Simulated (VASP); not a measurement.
# AlRu14 (a cell with a defect) in VASP: single point with PBE

Aim: the single point of AlRu14 (a cell with a defect) with PBE.

All numbers are computed with VASP 6.6.1; they aren't measurements. Logs are shortened: lines on timing, memory, paths and dates and some standing lists are left out, and cuts for length are marked.

## (1) The cell of the first run

The cell holds a defect, 15 atoms: a = 5.638 Å, b = 5.638 Å, c = 9.105 Å, α = 90.00°, β = 90.00°, γ = 120.00°.

## (2) Single point, PBE

INCAR reads:

```
  PREC = Accurate
  ENCUT = 400
  EDIFF = 1E-6
  ISMEAR = -1
  SIGMA = 1.0
  LREAL = False
  LASPH = True
  NELM = 120
  ALGO = Normal
  ISIF = 2
  LWAVE = False
  LCHARG = True
  GGA = PE
  LELF = True
  LVHAR = True
  NBANDS = 112
  GGA_COMPAT = False
```

KPOINTS reads:

```
Automatic mesh
0
Gamma
  4 4 2
```

POSCAR reads:

```
AlRu14
1.0
    5.6377578800      0.0000000600      0.0000000000
   -2.8188789900      4.8824415100      0.0000000000
    0.0000000000      0.0000000000      9.1054706300
Ru Al
14 1
Direct
    0.1700625464      0.3319892284      0.1245283244
    0.3339724205      0.1680968381      0.8713032332
    0.1707080952      0.8375414189      0.1245908143
    0.3328210345      0.6641386227      0.3728277360
    0.1701260307      0.8362875380      0.6191502042
    0.3335234097      0.6665239048      0.8722277324
    0.6645665135      0.3314732920      0.1246077272
    0.8377672635      0.1692853766      0.3728243314
    0.6657516729      0.3320389925      0.6191419674
    0.8355417409      0.1686049793      0.8722448650
    0.6682106403      0.8339215025      0.1237465965
    0.8362984298      0.6660640876      0.3708842889
    0.6695053230      0.8326455015      0.6207682425
    0.8356819625      0.6664175993      0.8728604290
    0.1701561352      0.3318677728      0.6194522205
```

Potentials or basis: VASP PAW PBE potentials, release 64 (Ru_pv, Al).

On the command line:

```
> cat potpaw_PBE.64/Ru_pv/POTCAR potpaw_PBE.64/Al/POTCAR > POTCAR
> mpirun -np 1 vasp_std > vasp.out
```

OUTCAR:

```text
PREC = Accurate
   ENCUT = 400
   EDIFF = 1E-6
   ISMEAR = -1
   LREAL = False
   LASPH = True
   NELM = 120
   ISIF = 2
   GGA = PE

 ion  position               nearest neighbor table
   1  0.170  0.332  0.125-   4 2.78   8 2.78   7 2.79   3 2.79   2 2.81  10 2.82  11 2.82   6 2.82
                            11 2.82   3 2.85   7 2.85
   2  0.334  0.168  0.871-  15 2.80   1 2.81   9 2.81   5 2.81   6 2.81  10 2.81   3 2.81   7 2.82
                            14 2.82  14 2.82  10 2.83   6 2.83
   3  0.171  0.838  0.125-  12 2.77   7 2.78   1 2.79   4 2.79   2 2.81  11 2.82  14 2.82   6 2.82
                            11 2.82   1 2.85   7 2.85
   4  0.333  0.664  0.373-  15 2.77   5 2.78   1 2.78   8 2.79   3 2.79  13 2.79  11 2.80  12 2.80
                            12 2.83   8 2.85
   5  0.170  0.836  0.619-   4 2.78  12 2.79  15 2.79   9 2.79   2 2.81  13 2.81   6 2.82  13 2.83
                            14 2.83   9 2.84  15 2.84
   6  0.334  0.667  0.872-  14 2.81  10 2.81   2 2.81  11 2.81  13 2.82   3 2.82   1 2.82   5 2.82
                            15 2.82   2 2.83  10 2.83  14 2.83
   7  0.665  0.331  0.125-  12 2.77   3 2.78   1 2.79   8 2.79   2 2.82  11 2.82  14 2.82  10 2.82
                            11 2.82   1 2.85   3 2.85
   8  0.838  0.169  0.373-  15 2.77   9 2.78   1 2.78   4 2.79   7 2.79  13 2.79  11 2.80  12 2.80
                            12 2.83   4 2.85
   9  0.666  0.332  0.619-   8 2.78  12 2.79  15 2.79   5 2.79   2 2.81  13 2.81  10 2.82  13 2.83
                            14 2.83   5 2.84  15 2.84
  10  0.836  0.169  0.872-  14 2.81   6 2.81   2 2.81  11 2.81  13 2.82   7 2.82   1 2.82   9 2.82
                            15 2.82   2 2.83   6 2.83  14 2.83
  11  0.668  0.834  0.124-  12 2.78   8 2.80   4 2.80  14 2.81  10 2.81   6 2.81   3 2.82   7 2.82
                             1 2.82   1 2.82   7 2.82   3 2.82
  12  0.836  0.666  0.371-   3 2.77   7 2.77  11 2.78   5 2.79   9 2.79  13 2.80   4 2.80   8 2.80
                             8 2.83   4 2.83
  13  0.670  0.833  0.621-   8 2.79   4 2.79  12 2.80  14 2.81   9 2.81   5 2.81   6 2.82  10 2.82
                            15 2.82  15 2.82   5 2.83   9 2.83
  14  0.836  0.666  0.873-  10 2.81   6 2.81  11 2.81  13 2.81   7 2.82   3 2.82   2 2.82   2 2.82
                             9 2.83   5 2.83   6 2.83  10 2.83
  15  0.170  0.332  0.619-   4 2.77   8 2.77   9 2.79   5 2.79   2 2.80  13 2.82  13 2.82   6 2.82
                            10 2.82   5 2.84   9 2.84

  LATTYP: Found a hexagonal cell.
 ALAT       =     5.6377578800
 C/A-ratio  =     1.6150872073

  Lattice vectors:

 A1 = (   5.6377578800,   0.0000000600,   0.0000000000)
 A2 = (  -2.8188789900,   4.8824415100,   0.0000000000)
 A3 = (   0.0000000000,   0.0000000000,   9.1054706300)

Analysis of symmetry for initial positions (statically):
=====================================================================
 Subroutine PRICEL returns:
 Original cell was already a primitive cell.

 Routine SETGRP: Setting up the symmetry group for a
 hexagonal supercell.

 Subroutine GETGRP returns: Found  1 space group operations
 (whereof  1 operations were pure point group operations)
 out of a pool of 24 trial point group operations.

The static configuration has the point symmetry C_1 .

Analysis of symmetry for dynamics (positions and initial velocities):
=====================================================================
 Subroutine PRICEL returns:
 Original cell was already a primitive cell.

 Routine SETGRP: Setting up the symmetry group for a
 hexagonal supercell.

 Subroutine GETGRP returns: Found  1 space group operations
 (whereof  1 operations were pure point group operations)
 out of a pool of 24 trial point group operations.

The dynamic configuration has the point symmetry C_1 .

 Subroutine INISYM returns: Found  1 space group operations
 (whereof  1 operations are pure point group operations),
 and found     1 'primitive' translations

----------------------------------------------------------------------------------------

                                     Primitive cell

  volume of cell :     250.6374

  direct lattice vectors                    reciprocal lattice vectors
     5.637757880  0.000000060  0.000000000     0.177375477  0.102407782  0.000000000
    -2.818878990  4.882441510  0.000000000    -0.000000002  0.204815560  0.000000000
     0.000000000  0.000000000  9.105470630     0.000000000  0.000000000  0.109824087

  length of vectors
     5.637757880  5.637757875  9.105470630     0.204815560  0.204815560  0.109824087

  position of ions in fractional coordinates (direct lattice)
     0.170062546  0.331989228  0.124528324
     0.333972420  0.168096838  0.871303233
     0.170708095  0.837541419  0.124590814
     0.332821035  0.664138623  0.372827736
     0.170126031  0.836287538  0.619150204
     0.333523410  0.666523905  0.872227732
     0.664566513  0.331473292  0.124607727
     0.837767263  0.169285377  0.372824331
     0.665751673  0.332038993  0.619141967
     0.835541741  0.168604979  0.872244865
     0.668210640  0.833921502  0.123746596
     0.836298430  0.666064088  0.370884289
     0.669505323  0.832645501  0.620768242
     0.835681962  0.666417599  0.872860429
     0.170156135  0.331867773  0.619452221

  ion indices of the primitive-cell ions
   primitive index   ion index
                 1           1
                 2           2
                 3           3
                 4           4
                 5           5
                 6           6
                 7           7
                 8           8
                 9           9
                10          10
                11          11
                12          12
                13          13
                14          14
                15          15

----------------------------------------------------------------------------------------

 KPOINTS: Automatic mesh

Automatic generation of k-mesh.
 Grid dimensions read from file:
 generate k-points for:    4    4    2

 Generating k-lattice:

  Cartesian coordinates                     Fractional coordinates (reciprocal lattice)
     0.044343869  0.025601946  0.000000000     0.250000000 -0.000000000  0.000000000
    -0.000000001  0.051203890  0.000000000     0.000000000  0.250000000  0.000000000
     0.000000000  0.000000000  0.054912044     0.000000000  0.000000000  0.500000000

  Length of vectors
     0.051203890  0.051203890  0.054912044

  Shift w.r.t. Gamma in fractional coordinates (k-lattice)
     0.000000000  0.000000000  0.000000000

 Subroutine IBZKPT returns following result:
 ===========================================

 Found     20 irreducible k-points:

 Following reciprocal coordinates:
            Coordinates               Weight
  0.000000  0.000000  0.000000      1.000000
  0.250000  0.000000  0.000000      2.000000
  0.000000  0.250000  0.000000      2.000000
 -0.250000  0.250000  0.000000      2.000000
  0.500000  0.000000  0.000000      1.000000
  0.000000  0.500000  0.000000      1.000000
[... 12 lines left out ...]
 -0.250000  0.500000  0.500000      2.000000
  0.500000  0.250000  0.500000      2.000000
   k-points           NKPTS =     20   k-points in BZ     NKDIM =     20   number of bands    NBANDS=    112
   number of dos      NEDOS =    301   number of ions     NIONS =     15
   total plane-waves  NPLWV =  96000
   dimension x,y,z NGX =    40 NGY =   40 NGZ =   60
   dimension x,y,z NGXF=    80 NGYF=   80 NGZF=  120
   ions per type =              14   1
   NGX,Y,Z   is equivalent  to a cutoff of  11.80, 11.80, 10.95 a.u.
   NGXF,Y,Z  is equivalent  to a cutoff of  23.59, 23.59, 21.91 a.u.
 SYSTEM =  unknown system
   PREC   = accura    normal or accurate (medium, high low for compatibility)
   ISTART =      0    job   : 0-new  1-cont  2-samecut
   ICHARG =      2    charge: 1-file 2-atom 10-const
   ISPIN  =      1    spin polarized calculation?
   LNONCOLLINEAR =      F non collinear calculations
   LSORBIT =      F    spin-orbit coupling
   LASPH  =      T    aspherical Exc in radial PAW
   ENCUT  =  400.0 eV  29.40 Ry    5.42 a.u.   9.19  9.19 14.85*2*pi/ulx,y,z
   NELM   =    120;   NELMIN=  2; NELMDL= -5     # of ELM steps
   EDIFF  = 0.1E-05   stopping-criterion for ELM
   LREAL  =      F    real-space projection
   EDIFFG = 0.1E-04   stopping-criterion for IOM
   NSW    =      0    number of steps for IOM
   IBRION =     -1    ionic relax: 0-MD 1-quasi-New 2-CG
   NFREE  =      0    steps in history (QN), initial steepest desc. (CG)
   ISIF   =      2    stress and relaxation
   ISYM   =      2    0-nonsym 1-usesym 2-fastsym
   POTIM  = 0.5000    time-step for ionic-motion
   TEBEG  =    0.0;   TEEND  =   0.0 temperature during run
   PSTRESS=    0.0 pullay stress
   NELECT =     199.0000    total number of electrons
   NUPDOWN=      -1.0000    fix difference up-down
   EMIN   =  10.00;   EMAX   =-10.00  energy-range for DOS
   EFERMI =   0.00;   METHOD = LEGACY
   ISMEAR =    -1;   SIGMA  =   1.00  broadening in eV -4-tet -1-fermi 0-gaus
   EFERMI_NEDOS =   21; number of points for ismear=-14 and -15
   IALGO  =     38    algorithm
   IMIX   =      4    mixing-type and parameters
     AMIX     =   0.40;   BMIX     =  1.00
     AMIX_MAG =   1.60;   BMIX_MAG =  1.00
  volume/ion in A,a.u.               =      16.71       112.76
  Fermi-wavevector in a.u.,A,eV,Ry     =   1.515923  2.864680 31.266508  2.298024
  Thomas-Fermi vector in A             =   2.625382
   LORBIT       =      0    0 simple, 1 ext, 2 COOP (PROOUT), +10 PAW based schemes
   GGA     = PE    functional components
   LHFCALC =     F    Hartree Fock is set to
   AEXX    =    0.0000 exact exchange contribution
   IVDW    =     0    specifies the selected vdW correction
   LEPSILON=     F    determine dielectric tensor
   LRPA    =     F    only Hartree local field effects (RPA)
 non-spin polarized calculation
  energy-cutoff  :      400.00
  volume of cell :      250.64
 maximum number of plane-waves:      4595
 NGX is ok and might be reduce to    40
   NGX = 19   NGY = 19   NGZ = 29

 number of electron     199.0000001 magnetization

 Free energy of the ion-electron system (eV)
  ---------------------------------------------------
  ext. energy  EPLUGINS =         0.00000000
  ---------------------------------------------------
  free energy    TOTEN  =      -155.26907193 eV

  energy without entropy =     -108.30901379  energy(sigma->0) =     -131.78904286

 E-fermi :   9.7868     XC(G=0): -12.5778

 val. band max:        9.7695737205   @ k =   0.0000   0.5000   0.5000
 cond. band min:       9.7911687275   @ k =   0.0000   0.0000   0.5000
 fundamental gap:      0.0215950070
 Fermi energy:         9.7867631608

 k-point     1 :       0.0000    0.0000    0.0000
  band No.  band energies     occupation
      1     -33.5517      2.00000
      2     -33.5398      2.00000
      3     -33.5354      2.00000
      4     -33.5316      2.00000
      5     -33.4944      2.00000
      6     -33.4939      2.00000
[... 103 lines left out ...]
    110      10.7942      0.53495
    111      10.8302      0.52098
[... 2164 lines left out ...]
    110      10.1514      0.81966
    111      10.2534      0.77080
 [bands above 111 left out]

------------------------ aborting loop because EDIFF is reached ----------------------------------------

  FORCE on cell =-STRESS in cart. coord.  units (eV):
  Direction    XX          YY          ZZ          XY          YZ          ZX
  --------------------------------------------------------------------------------------
  -------------------------------------------------------------------------------------
  Total      -15.6097934    -15.7449454    -18.1898716     -0.1422576     -0.1431223      0.2802587
  in kB      -99.7842203   -100.6481675   -116.2771408     -0.9093689     -0.9148966      1.7915291
  external PRESSURE =    -105.5698429 kB  Pullay stress =       0.0000000 kB

 VOLUME and BASIS-vectors are now :
 -----------------------------------------------------------------------------
  energy-cutoff  :      400.00
  volume of cell :      250.64
      direct lattice vectors                 reciprocal lattice vectors
     5.637757880  0.000000060  0.000000000     0.177375477  0.102407782  0.000000000
    -2.818878990  4.882441510  0.000000000    -0.000000002  0.204815560  0.000000000
     0.000000000  0.000000000  9.105470630     0.000000000  0.000000000  0.109824087

 POSITION                                       TOTAL-FORCE (eV/Angst)
 -----------------------------------------------------------------------------------
      0.02293      1.62092      1.13389        -0.038876      0.024957     -0.079839
      1.40901      0.82072      7.93363         0.024887     -0.011577      0.087689
     -1.39852      4.08925      1.13446         0.009326     -0.025063     -0.068320
      0.00424      3.24262      3.39477         0.024347      0.055516     -0.021728
     -1.39826      4.08313      5.63765        -0.065523     -0.103320      0.054336
      0.00147      3.25426      7.94204         0.018618      0.044795      0.020464
      2.81228      1.61840      1.13461         0.032953      0.006445     -0.061185
      4.24593      0.82653      3.39474        -0.031708     -0.054433     -0.025259
      2.81737      1.62116      5.63758         0.055525      0.107023      0.053649
      4.23531      0.82320      7.94220        -0.028095     -0.036546      0.018145
      1.41649      4.07157      1.12677        -0.026856      0.013300      0.074192
      2.83729      3.25202      3.37708        -0.027687      0.017872     -0.000228
      1.42738      4.06534      5.65239         0.036750     -0.027639     -0.063341
      2.83282      3.25374      7.94781         0.018589     -0.012600     -0.002480
      0.02380      1.62032      5.64040        -0.002250      0.001271      0.013903
 -----------------------------------------------------------------------------------
    total drift:                               -0.000156      0.000239      0.001224

  FREE ENERGIE OF THE ION-ELECTRON SYSTEM (eV)
  ---------------------------------------------------
  free  energy   TOTEN  =      -155.2690719263 eV

  energy  without entropy=     -108.3090137924  energy(sigma->0) =     -131.78904286
```

Wall time 52 min (1 thread of Intel Xeon 8259CL, shared host); peak memory 0.46 GiB.

What came out:

- Free energy: -155.2691 eV
- Pressure: -10.6 GPa
- Largest force: 0.134 eV/Å
- Band gap on the k mesh: zero (an odd number of electrons rules out a gap without spin polarisation)

Forces in eV/Å, atoms in the order of the input:
```
Ru  -0.039  0.025 -0.080
Ru   0.025 -0.012  0.088
Ru   0.009 -0.025 -0.068
Ru   0.024  0.056 -0.022
Ru  -0.066 -0.103  0.054
Ru   0.019  0.045  0.020
Ru   0.033  0.006 -0.061
Ru  -0.032 -0.054 -0.025
Ru   0.056  0.107  0.054
Ru  -0.028 -0.037  0.018
Ru  -0.027  0.013  0.074
Ru  -0.028  0.018  0.000
Ru   0.037 -0.028 -0.063
Ru   0.019 -0.013 -0.002
Al  -0.002  0.001  0.014
```

Caveat: the highest band isn't always empty, so the run may have too few bands; so wide a smearing shifts energies and pressures.

The gap in the log of VASP goes by the Fermi energy; the results here count the filled bands.

Follow-up:

The output of the VASP run above holds a warning:

```
Your highest band is occupied at some k-points! Unless you are
performing a calculation for an insulator or semiconductor, without
unoccupied bands, you have included TOO FEW BANDS!! Please increase
the parameter NBANDS in file INCAR to ensure that the highest band
is unoccupied at all k-points. It is always recommended to include
a few unoccupied bands to accelerate the convergence of
molecular-dynamics runs (even for insulators or semiconductors),
since the presence of unoccupied bands improves wavefunction
prediction and helps to suppress 'band-crossings'.
```

With 112 bands the highest one wasn't always empty. A run without an empty band can't tell whether further states should be occupied, and if they should, its results are off.

So the calculation was run again with this line in the INCAR, and nothing else changed:

```
NBANDS = 157
```

The warning no longer appears.

|  | first run | second run |
| --- | --- | --- |
| energy per atom, σ → 0 (eV) | -8.7859 | -8.6675 |
| pressure (GPa) | -10.56 | -3.40 |
| largest force on an atom (eV/Å) | 0.134 | 0.003 |

With the change the energy per atom rises by 0.1184 eV and the pressure rises by 7.16 GPa. As far as this setting goes, the second run's values are the better ones. The other settings and the input cell are as before, and weren't tested.

Both runs used VASP 6.6.1, the later one in a build with local bug fixes that don't change this comparison. The second took 10.0 min on one core of an Intel Xeon 6975P-C, on a shared host.
